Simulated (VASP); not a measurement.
Input of a VASP 6.6.1 run:

File INCAR:

```
PREC     = Normal         # precision mode
ENCUT    = 520            # plane-wave cutoff, eV
EDIFF    = 1E-5           # SCF threshold, eV
ISMEAR   = 0              # smearing method
SIGMA    = 0.05           # smearing width, eV
LREAL    = Auto         
LASPH    = True           # aspherical terms in the spheres
NELM     = 80             # most SCF steps
ALGO     = Fast           # electronic algorithm
ISIF     = 2              # what is computed and relaxed
LWAVE    = False          # write WAVECAR
LCHARG   = False          # write CHGCAR
GGA      = PE             # functional
KPAR     = 4
```

File KPOINTS:

```
Automatic mesh
0
Gamma
  5 5 5
```

POSCAR

```
MgSe
1.0
    0.0000000000      2.9961700000      2.9961700000
    5.9923400000      0.0000000000      5.9923400000
    5.9923400000      5.9923400000      0.0000000000
Mg Se
4 4
Direct
    0.0000000000      0.0000000000      0.0000000000
    0.0000000000      0.0000000000      0.5000000000
    0.0000000000      0.5000000000      0.0000000000
    0.0000000000      0.5000000000      0.5000000000
    0.7500000000      0.3750000000      0.3750000000
    0.7500000000      0.3750000000      0.8750000000
    0.7500000000      0.8750000000      0.3750000000
    0.7500000000      0.8750000000      0.8750000000
```

Potentials or basis: VASP PAW PBE potentials, release 64 (Mg, Se).

Launch:

```sh
$ cat potpaw_PBE.64/Mg/POTCAR potpaw_PBE.64/Se/POTCAR > POTCAR
$ mpirun -np 4 vasp_std > vasp.out
```

What does it give for the band gap on the k mesh?

2.54 eV.

Predict the pressure.

0.1 GPa.

A hybrid or GW would open this gap; PBE tends to underestimate it.

The PBE single point behind this (8 atoms in its input) needed 13 s of wall time on 4 MPI ranks of Intel Xeon 6975P-C (Granite Rapids). The host was shared with other jobs.

Refining the calculation:

There is a warning in the output of the VASP run above:

```
You have a (more or less) 'small supercell' and for smaller cells
it is recommended to use the reciprocal-space projection scheme!
The real-space optimization is not efficient for small cells and it
is also less accurate ...
Therefore, set LREAL=.FALSE. in the INCAR file.
```

LREAL = Auto evaluates the projectors on a real-space grid. That approximation is meant to save time in large cells, and LREAL = .FALSE. avoids its error.

The run was repeated with this line in the INCAR, and nothing else changed:

```
LREAL = .FALSE.
```

The warning no longer appears.

|  | first run | second run |
| --- | --- | --- |
| gap on the k mesh (eV) | 2.54 | 2.54 |

Here the values hardly move, which could only be known by checking.

Both runs used VASP 6.6.1, the later one in a build with local bug fixes. The second took 60 s on one core of an Intel Xeon 6975P-C, on a shared host.
